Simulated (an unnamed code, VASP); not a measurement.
# InSi27C26 (Moissanite 3C): VASP beside the unnamed code, part 2 of 2

Aim: how closely do two programs agree when they are given the same cell, functional and k mesh?  The cell is taken from a series of runs on this material, whose earlier steps may have relaxed or scaled it; both programs get it as it stands.

VASP 6.6.1 and the unnamed code.

So far: Starting point; the unnamed code: single point, PBEsol.

### 3. VASP: single point, PBEsol

Level of this step: PBEsol, zero-moment start; plane waves and PAW (Si_GW, In_d_GW, C_GW) (VASP).

The same cell, functional, mesh and smearing now go to VASP, with its own data sets and cutoff.

Lines of VASP's logs that name or quote its potential files are left out.

Contents of INCAR:

```
SYSTEM = InSi27C26
PREC = Accurate
ENCUT = 670
EDIFF = 1E-05
NELM = 100
ISMEAR = 0
SIGMA = 0.05
LREAL = Auto
ALGO = Fast
GGA = PS
NELECT = 226
NBANDS = 152
ISPIN = 2
MAGMOM = 0 0 0 0 -0 0 0 0 0 -0 0 0 -0 0 0 0 0 0 0 0 0 0 0 0 -0 0 0 0 -0 0 0 -0 0 0 -0 -0 0 0 0 -0 0 0 0 -0 0 0 -0 0 0 0 -0 -0 0 0
LORBIT = 11
LWAVE = .FALSE.
LCHARG = .FALSE.
NCORE = 8
ISIF = 2
```

Contents of POSCAR:

```
InSi27C26
1.0
    0.0000000000      6.5370000000      6.5370000000
    6.5370000000      0.0000000000      6.5370000000
    6.5370000000      6.5370000000      0.0000000000
Si In C
27 1 26
Direct
    0.0001498200      0.9997284000      0.0000678200
    0.0005785400      0.9982734100      0.3331740500
    0.0006467700      0.9982453300      0.6678711700
    0.0004155600      0.3329665600      0.9983398500
    0.9115386700      0.3623827000      0.3629744800
    0.0003116800      0.3329712300      0.6679294700
    0.0005690300      0.6676287600      0.9984435500
    0.0003595600      0.6676784400      0.3333397600
    0.0016378900      0.6659857700      0.6660751500
    0.3348331700      0.9989285700      0.9990269300
    0.3503139400      0.9508039500      0.3495995800
    0.3346865600      0.9989977100      0.6673509400
    0.3508065100      0.3501351500      0.9485677200
    0.3497072900      0.3493689700      0.3496296300
    0.3343260600      0.3325848300      0.6662412400
    0.3346023900      0.6671811300      0.9991639100
    0.3344128600      0.6664880800      0.3326091300
    0.3344696500      0.6665746900      0.6663063000
    0.6673619200      0.9993589600      0.9997394600
    0.6671469100      0.9994262400      0.3337875300
    0.6673776400      0.9995311300      0.6665874800
    0.6669949700      0.3332749800      0.9998224200
    0.6665953000      0.3336714200      0.3338497900
    0.6667622400      0.3336455500      0.6655402300
    0.6672992600      0.6663089300      0.9997767400
    0.6668312700      0.6652803600      0.3339498200
    0.6671717800      0.6663518400      0.6667593600
    0.2228217100      0.2597742200      0.2571057500
    0.2494071500      0.2481426300      0.5911734400
    0.2495285300      0.2480430200      0.9105234800
    0.2494812300      0.5911945300      0.2483371000
    0.2508440200      0.5830579200      0.5829741900
    0.2496329800      0.5915520500      0.9106285100
    0.2497619500      0.9109657200      0.2482175700
    0.2497471300      0.9110138700      0.5911449900
    0.2504221100      0.9164371700      0.9166562100
    0.5896679100      0.2483829200      0.2487689300
    0.5833864200      0.2476729800      0.5843296400
    0.5903025500      0.2482460600      0.9126936300
    0.5834559100      0.5841886100      0.2478882500
    0.5835132400      0.5841954200      0.5844408700
    0.5842223000      0.5828397200      0.9165392500
    0.5902276700      0.9125377400      0.2486943900
    0.5843361200      0.9160837000      0.5833609900
    0.5844681700      0.9160906900      0.9163580500
    0.9123828500      0.2460001100      0.2460805000
    0.9125107600      0.2458996400      0.5951493600
    0.9164881200      0.2497011100      0.9167694800
    0.9126618900      0.5948077200      0.2461719200
    0.9176839300      0.5826628200      0.5830317800
    0.9178655500      0.5826433800      0.9164153400
    0.9166656300      0.9165004700      0.2500526200
    0.9179089800      0.9163046000      0.5828569900
    0.9168413900      0.9164100200      0.9167117400
```

Contents of KPOINTS:

```
Automatic mesh
0
Gamma
2 2 2
0 0 0
```

Potentials, in the order of the species: Si_GW, In_d_GW and C_GW (PBE family, release 64).

Command:

```bash
mpirun -np 8 vasp_std
```

Numbers of over 12 decimals in the logs are rounded to 6 here.

What it wrote:

```text
[banner, memory and clock lines left out]
running    8 mpi-ranks, on    1 nodes
[...]
|                                                                             |
|           W    W    AA    RRRRR   N    N  II  N    N   GGGG   !!!           |
|           W    W   A  A   R    R  NN   N  II  NN   N  G    G  !!!           |
|           W    W  A    A  R    R  N N  N  II  N N  N  G       !!!           |
|           W WW W  AAAAAA  RRRRR   N  N N  II  N  N N  G  GGG   !            |
|           WW  WW  A    A  R   R   N   NN  II  N   NN  G    G                |
|           W    W  A    A  R    R  N    N  II  N    N   GGGG   !!!           |
|                                                                             |
|     For optimal performance we recommend to set                             |
|       NCORE = 2 up to number-of-cores-per-socket                            |
|     NCORE specifies how many cores store one orbital (NPAR=cpu/NCORE).      |
|     This setting can greatly improve the performance of VASP for DFT.       |
[...]
N       E                     dE             d eps       ncg     rms          rms(c)
DAV:   1     0.163734092238E+04    0.16373E+04   -0.11442E+05  8496   0.297E+03
DAV:   2    -0.937164944239E+02   -0.17311E+04   -0.15983E+04  9688   0.775E+02
DAV:   3    -0.412718550690E+03   -0.31900E+03   -0.30149E+03  9712   0.252E+02
DAV:   4    -0.448302438968E+03   -0.35584E+02   -0.34739E+02  9728   0.804E+01
DAV:   5    -0.451745219747E+03   -0.34428E+01   -0.33786E+01  9680   0.229E+01BRMIX: very serious problems
 the old and the new charge density differ
 old charge density:   225.00000 new  226.00000
    0.350E+01
RMM:   6    -0.404297780227E+03    0.47447E+02   -0.11834E+02  9098   0.331E+01    0.128E+01
RMM:   7    -0.404421058893E+03   -0.12328E+00   -0.68892E+01  9725   0.239E+01    0.723E+00
RMM:   8    -0.403736368392E+03    0.68469E+00   -0.42501E+00  7672   0.280E+01    0.323E+00
RMM:   9    -0.403836473798E+03   -0.10011E+00   -0.40049E+00  7904   0.224E+01    0.145E+00
[...]
RMM:  39    -0.404303291537E+03   -0.27574E-05   -0.11449E-04  5846   0.158E-01    0.153E-01
RMM:  40    -0.404303302425E+03   -0.10887E-04   -0.16992E-04  5724   0.154E-01    0.154E-01
RMM:  41    -0.404303305034E+03   -0.26091E-05   -0.87143E-05  5688   0.150E-01
   1 F= -.40430331E+03 E0= -.40429757E+03  d E =-.114755E-01  mag=    -0.0058
```

OUTCAR, selected parts (step 3):

```text
  FREE ENERGIE OF THE ION-ELECTRON SYSTEM (eV)
  ---------------------------------------------------
  free  energy   TOTEN  =      -404.3033050337 eV

  energy  without entropy=     -404.2918295060  energy(sigma->0) =     -404.29756727

 magnetization (x)
# of ion       s       p       d       f       tot
--------------------------------------------------
    1       -0.000  -0.000  -0.000   0.000  -0.000
    2       -0.000  -0.000  -0.000   0.000  -0.000
    3       -0.000  -0.000  -0.000   0.000  -0.000
    4       -0.000  -0.000  -0.000   0.000  -0.000
    5       -0.000  -0.000  -0.000   0.000  -0.000
    6       -0.000  -0.000  -0.000   0.000  -0.000
    7       -0.000  -0.000  -0.000   0.000  -0.000
    8       -0.000  -0.000  -0.000   0.000  -0.000
    9        0.000  -0.000  -0.000   0.000  -0.000
   10        0.000   0.000  -0.000   0.000   0.000
   11       -0.000  -0.000  -0.000   0.000  -0.000
   12        0.000   0.000  -0.000   0.000   0.000
   13       -0.000  -0.000  -0.000   0.000  -0.000
[...]
--------------------------------------------------
tot         -0.000  -0.002  -0.000  -0.000  -0.003
```

The cell is charged against a uniform background. The PAW data sets were made with PBE, which is usual practice but a small mismatch for other functionals.

### 4. Comparison

Known differences besides the PAW data sets themselves: the cutoff is 420 eV in the unnamed code and 670 eV in VASP (PREC = Accurate, projectors in real space); the unnamed code makes its cores anew for this functional, VASP keeps those of its PBE data sets; VASP leaves aspherical gradient terms in its spheres out (LASPH is not set), the unnamed code keeps them. Total energies have different zeros and are not compared.

Forces on 10 of the 54 atoms, picked by the larger force of the two programs (eV/Å; atoms numbered as in POSCAR):

```tsv
atom	unnamed code x, y, z	VASP x, y, z
Si5	-0.246, 0.242, 0.262	-0.242, 0.238, 0.256
Si11	0.231, -0.242, 0.197	0.231, -0.240, 0.196
Si13	0.248, 0.215, -0.244	0.246, 0.214, -0.242
Si14	-0.206, -0.234, -0.221	-0.206, -0.233, -0.220
In28	-0.048, 0.090, 0.051	-0.047, 0.088, 0.049
C29	0.017, 0.027, 0.016	0.016, 0.026, 0.009
C35	-0.019, 0.019, -0.024	-0.012, 0.018, -0.023
C46	0.008, -0.030, -0.035	0.004, -0.023, -0.029
C47	0.037, -0.006, -0.033	0.031, -0.003, -0.027
C49	0.041, -0.038, -0.015	0.035, -0.032, -0.012
```

The forces differ by 2.8 meV/Å r.m.s., which is 4.4 % of the r.m.s. force of 0.06 eV/Å (both taken over all components).

### 5. Looking for the cause

How far does this hang on the set-up? Further runs change one program's set-up at a time, as the table lists.

```tsv
run	r.m.s. force difference (meV/Å)
as above	2.8
VASP with the data sets Si, In_d and C_h and a cutoff of 1190 eV	4.0
```

### 6. Results

- r.m.s. force difference (single point, PBEsol): 2.8 meV/Å

**Reading.** The r.m.s. force difference is 2.8 meV/Å (single point, PBEsol), within the 12 meV/Å picked in this series as the mark of a large difference. For single point, PBEsol: no further run halves the r.m.s. force difference. How closely two codes agree says nothing of how well the functional describes the real material.

### A check: projectors in real space

The input of VASP's single point of InSi27C26 at PBEsol with ENCUT = 1190 has LREAL = Auto at a cutoff of 1190 eV. Projectors in real space are an approximation, made from tables in the data sets that end at a certain wave vector. This cutoff goes past that end. A repeat of the run shows the one line in which VASP says so:

```text
WARNING: PSMAXN for non-local potential too small
```

The rerun applies the projectors in reciprocal space. Changes to INCAR:

```diff
-LREAL = Auto
+LREAL = .FALSE.
+KPAR = 2
```

KPAR shares the k points among the ranks. Before and after:

| run | LREAL | largest force (eV/Å) |
| --- | --- | --- |
| first run | Auto | 0.438 |
| rerun | off | 0.439 |

The rerun's log has the line on PSMAXN too, since the cutoff is the same. The first run was on 8 MPI ranks of Intel Xeon 6975P-C (Granite Rapids), shared host. The rerun used another build of VASP 6.6.1, on 16 MPI ranks of AMD EPYC (Zen 3) in a virtual machine, shared host.

The largest force goes from 0.438 to 0.439 eV/Å (+0.3 %). Single force components change by up to 0.009 eV/Å. The other numbers above are still those of the first settings.

The r.m.s. difference from the unnamed code's forces goes from 4 to 2.9 meV/Å.

[Lines on the potential files, build, host, timing and source positions are cut from VASP's logs without a mark.]

[Logs are printed without paths, hosts, clocks, repeated set-up lines and the standing remarks that a program may print on its own settings, such as how far it seeks lower states.]

[Hosts, paths, dates, database ids (printed as entryN), source tags and the programs' standing remarks are cut or masked in the printed files.]
